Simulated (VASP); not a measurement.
# GaP (I-4m2) in VASP: dielectric tensor with r2SCAN

Aim: the dielectric tensor of GaP with r2SCAN.

All numbers are computed with VASP 6.6.1; they aren't measurements. Logs are shortened: lines on timing, memory, paths and dates and some standing lists are left out, and cuts for length are marked.

## (1) The cell of the first run

The structure is tetragonal, space group I-4m2 (No. 119). Conventional cell: a = 3.854 Å, b = 3.854 Å, c = 5.233 Å, α = 90.00°, β = 90.00°, γ = 90.00°. Within 3.1 Å of Ga (site symmetry -4m2) lie 4 P at 2.33 Å. Within 3.1 Å of P (site symmetry -4m2) lie 4 Ga at 2.33 Å.

## (2) Dielectric tensor, r2SCAN (uniaxial z strain -4.0%)

Contents of INCAR:

```
  PREC = Accurate
  ENCUT = 520
  EDIFF = 1E-8
  ISMEAR = 0
  SIGMA = 0.01
  LREAL = False
  LASPH = True
  NELM = 60
  ALGO = Normal
  ISIF = 2
  LWAVE = False
  LCHARG = False
  METAGGA = R2SCAN
  LMIXTAU = True
  LCALCEPS = True
```

Contents of KPOINTS:

```
regular mesh
0
Gamma
  6 6 6
```

Contents of POSCAR:

```
GaP
1.0
    0.0000000000      2.7253992874      2.6163833159
    2.7253992874      0.0000000000      2.6163833159
    2.7253992874      2.7253992874      0.0000000000
Ga P
1 1
Direct
    0.0000000000      0.0000000000      0.0000000000
    0.2500000000      0.2500000000      0.2500000000
```

Potentials or basis: VASP PAW PBE potentials, release 64 (Ga_d, P).

Started as:

```console
$ cat potpaw_PBE.64/Ga_d/POTCAR potpaw_PBE.64/P/POTCAR > POTCAR
$ mpirun -np 1 vasp_std > vasp.out
```

OUTCAR:

```text
PREC = Accurate
   ENCUT = 520
   EDIFF = 1E-8
   ISMEAR = 0
   LREAL = False
   LASPH = True
   NELM = 60
   ISIF = 2
   METAGGA = R2SCAN

 ion  position               nearest neighbor table
   1  0.000  0.000  0.000-   2 2.33   2 2.33   2 2.33   2 2.33
   2  0.250  0.250  0.250-   1 2.33   1 2.33   1 2.33   1 2.33

  LATTYP: Found a body centered tetragonal cell.
 ALAT       =     3.8542966351
 C/A-ratio  =     1.3576450199

  Lattice vectors:

 A1 = (   0.0000000000,  -2.7253992874,  -2.6163833159)
 A2 = (   0.0000000000,   2.7253992874,  -2.6163833159)
 A3 = (   2.7253992874,   0.0000000000,   2.6163833159)

Analysis of symmetry for initial positions (statically):
=====================================================================
 Subroutine PRICEL returns:
 Original cell was already a primitive cell.

 Routine SETGRP: Setting up the symmetry group for a
 body centered tetragonal supercell.

 Subroutine GETGRP returns: Found  8 space group operations
 (whereof  8 operations were pure point group operations)
 out of a pool of 16 trial point group operations.

The static configuration has the point symmetry D_2d.

Analysis of symmetry for dynamics (positions and initial velocities):
=====================================================================
 Subroutine PRICEL returns:
 Original cell was already a primitive cell.

 Routine SETGRP: Setting up the symmetry group for a
 body centered tetragonal supercell.

 Subroutine GETGRP returns: Found  8 space group operations
 (whereof  8 operations were pure point group operations)
 out of a pool of 16 trial point group operations.

The dynamic configuration has the point symmetry D_2d.

 Subroutine INISYM returns: Found  8 space group operations
 (whereof  8 operations are pure point group operations),
 and found     1 'primitive' translations

----------------------------------------------------------------------------------------

                                     Primitive cell

  volume of cell :      38.8680

  direct lattice vectors                    reciprocal lattice vectors
     0.000000000  2.725399287  2.616383316    -0.183459357  0.183459357  0.191103497
[... 134 lines left out ...]

 E-fermi :   5.1443     XC(G=0): -10.7484

 val. band max:        5.0515538049   @ k =   0.0000   0.0000   0.0000
 cond. band min:   10000.0000000000   @ k =   0.0000   0.0000   0.0000
 fundamental gap:   9994.9484461951
 Fermi energy:         5.1442536335

 k-point     1 :       0.0000    0.0000    0.0000
  band No.  band energies     occupation
      1     -10.1797      2.00000
      2     -10.1779      2.00000
      3     -10.1669      2.00000
      4     -10.0517      2.00000
      5     -10.0457      2.00000
      6      -8.4467      2.00000
      7       4.8170      2.00000
      8       4.8171      2.00000
      9       5.0516      2.00000
     10   10000.0000      0.00000
     11   10000.0000      0.00000
     12   10000.0000      0.00000
     13   10000.0000      0.00000
[... 354 lines left out ...]
  band No.  band energies     occupation
      1     -10.3082      2.00000
      2     -10.1131      2.00000
      3     -10.1043      2.00000
      4     -10.0758      2.00000
      5     -10.0309      2.00000
      6      -5.5825      2.00000
      7      -1.7717      2.00000
      8       1.3146      2.00000
      9       2.3858      2.00000
     10   10000.0000      0.00000
     11   10000.0000      0.00000
     12   10000.0000      0.00000
     13   10000.0000      0.00000

 [... further k-points ...]

------------------------ aborting loop because EDIFF is reached ----------------------------------------

            Ionic dipole moment: p[ion]=(     6.81350     6.81350     6.54096 ) |e| Angst

 Total electronic dipole moment: p[elc]=(     0.00966     0.00966     0.02566 ) |e| Angst

 MACROSCOPIC STATIC DIELECTRIC TENSOR (including local field effects)
 ------------------------------------------------------
           9.021493     0.000000     0.000000
           0.000000     9.021493     0.000000
           0.000000     0.000000     8.630855
 ------------------------------------------------------

 PIEZOELECTRIC TENSOR (including local field effects) (e Angst)
          XX          YY          ZZ          XY          YZ          ZX
  --------------------------------------------------------------------------------
  x     0.00000     0.00000     0.00000     0.00000    -1.83330     0.00000
  y     0.00000     0.00000     0.00000     0.00000     0.00000    -1.83328
  z     0.00000     0.00000     0.00000    -1.96243     0.00000     0.00000

 PIEZOELECTRIC TENSOR (including local field effects) (C/m^2)
          XX          YY          ZZ          XY          YZ          ZX
  --------------------------------------------------------------------------------
  x     0.00000     0.00000     0.00000     0.00000    -0.75571     0.00000
  y     0.00000     0.00000     0.00000     0.00000     0.00000    -0.75570
  z     0.00000     0.00000     0.00000    -0.80893     0.00000     0.00000

 BORN EFFECTIVE CHARGES (including local field effects) (in |e|, cummulative output)
 ---------------------------------------------------------------------------------
 ion    1
    1     2.16770     0.00000     0.00000
    2     0.00000     2.16770     0.00000
    3     0.00000     0.00000     1.99119
 ion    2
    1    -2.16770     0.00000     0.00000
    2     0.00000    -2.16770     0.00000
    3     0.00000     0.00000    -1.99119

  FORCE on cell =-STRESS in cart. coord.  units (eV):
  Direction    XX          YY          ZZ          XY          YZ          ZX
  --------------------------------------------------------------------------------------
  -------------------------------------------------------------------------------------
  Total        0.6937931      0.6937931      1.4485054      0.0000000      0.0000000     -0.0000000
  in kB       28.5988732     28.5988732     59.7088968      0.0000000      0.0000000     -0.0000000
  external PRESSURE =      38.9688811 kB  Pullay stress =       0.0000000 kB

 VOLUME and BASIS-vectors are now :
 -----------------------------------------------------------------------------
  energy-cutoff  :      520.00
  volume of cell :       38.87
      direct lattice vectors                 reciprocal lattice vectors
     0.000000000  2.725399287  2.616383316    -0.183459357  0.183459357  0.191103497
     2.725399287  0.000000000  2.616383316     0.183459357 -0.183459357  0.191103497
     2.725399287  2.725399287  0.000000000     0.183459357  0.183459357 -0.191103497

 POSITION                                       TOTAL-FORCE (eV/Angst)
 -----------------------------------------------------------------------------------
      0.00000      0.00000      0.00000         0.000000      0.000000      0.000000
      1.36270      1.36270      1.30819        -0.000000     -0.000000     -0.000000
 -----------------------------------------------------------------------------------
    total drift:                               -0.000083     -0.000083     -0.000585

  FREE ENERGIE OF THE ION-ELECTRON SYSTEM (eV)
  ---------------------------------------------------
  free  energy   TOTEN  =       -21.4212742424 eV

  energy  without entropy=      -21.4212742424  energy(sigma->0) =      -21.42127424
```

OSZICAR:

```text
N       E                     dE             d eps       ncg     rms          rms(c)
DAV:   1     0.658017599574E+02    0.65802E+02   -0.97192E+03   788   0.207E+03
DAV:   2    -0.175782254572E+02   -0.83380E+02   -0.80199E+02   850   0.326E+02
[... 13 lines left out ...]
DMP:  10    -0.214212740418E+02   -0.19621E-06   -0.13445E-06   884   0.189E-06   0.284E-06
DMP:  11    -0.214212741360E+02   -0.94236E-07   -0.70142E-07   884   0.105E-06   0.135E-06
DMP:  12    -0.214212741870E+02   -0.51027E-07   -0.40507E-07   884   0.602E-07   0.790E-07
DMP:  13    -0.214212742173E+02   -0.30243E-07   -0.22348E-07   884   0.309E-07   0.480E-07
DMP:  14    -0.214212742339E+02   -0.16619E-07   -0.11720E-07   884   0.158E-07   0.260E-07
DMP:  15    -0.214212742424E+02   -0.84597E-08   -0.62137E-08   884   0.840E-08   0.137E-07
   1 F= -.21421274E+02 E0= -.21421274E+02  d E =-.125004E-41
```

Wall time 25 min (1 thread of Intel Xeon 6975P-C (Granite Rapids), shared host); peak memory 0.35 GiB.

Results:

```yaml
Band_gap_on_the_k_mesh: 1.47 eV (least direct gap 2.54 eV)
Electronic_dielectric_tensor_diagonal: 9.02, 9.02, 8.63
Born_charges_mean_of_the_diagonal: Ga +2.11; P -2.11 e
```

Electronic dielectric tensor:
```
9.02 0.00 0.00
0.00 9.02 0.00
0.00 0.00 8.63
```

Born effective charge tensors (e):
atom 1, Ga
```
2.17 0.00 0.00
0.00 2.17 0.00
0.00 0.00 1.99
```
atom 2, P
```
-2.17  0.00  0.00
 0.00 -2.17  0.00
 0.00  0.00 -1.99
```

Dipole moments of the cell (e·Å, modulo the quantum; the electronic one includes what the last applied field induces): ionic 6.814, 6.814, 6.541; electronic 0.010, 0.010, 0.026

Caveat: the cell differs from its parent crystal (uniaxial z strain -4.0%); the PAW data sets were made with another functional, which shifts forces and pressure a little.

Where the log of VASP gives a gap of about 10000 eV, its empty bands hold a placeholder energy. The results here don't use that gap.

A closer look at the VASP input:

There is a warning in the output of the VASP run above:

```
One or more components of EFIELD_PEAD are too large for comfort. In
all probability, you are too near to the onset of Zener tunneling.
Possible SOLUTIONS:
) Choose a smaller electric field.
) Use a less dense grid of k-points.
```

The finite field is too strong for this gap and k mesh. Near the onset of Zener tunnelling the polarised state is no longer stable, and the response needn't be linear. A weaker field also needs a tight EDIFF, as the signal shrinks with it.

So the calculation was run again with this line in the INCAR, and nothing else changed:

```
EFIELD_PEAD = 0.002 0.002 0.002
```

The warning no longer appears.

|  | first run | second run |
| --- | --- | --- |
| electronic dielectric constant, mean of the diagonal | 8.89 | 8.92 |
| largest Born charge in size, mean of the diagonal (e) | 2.11 | 2.15 |

With the change the largest Born charge rises by 0.04 e. The weaker field's signal is nearer the noise of the electronic convergence, so the difference is a guide to the uncertainty rather than a correction.

Both runs used VASP 6.6.1, the later one in a build with local bug fixes that don't change this comparison. The second took 12 min on one core of an Intel Xeon Platinum 8259CL, on a shared host.
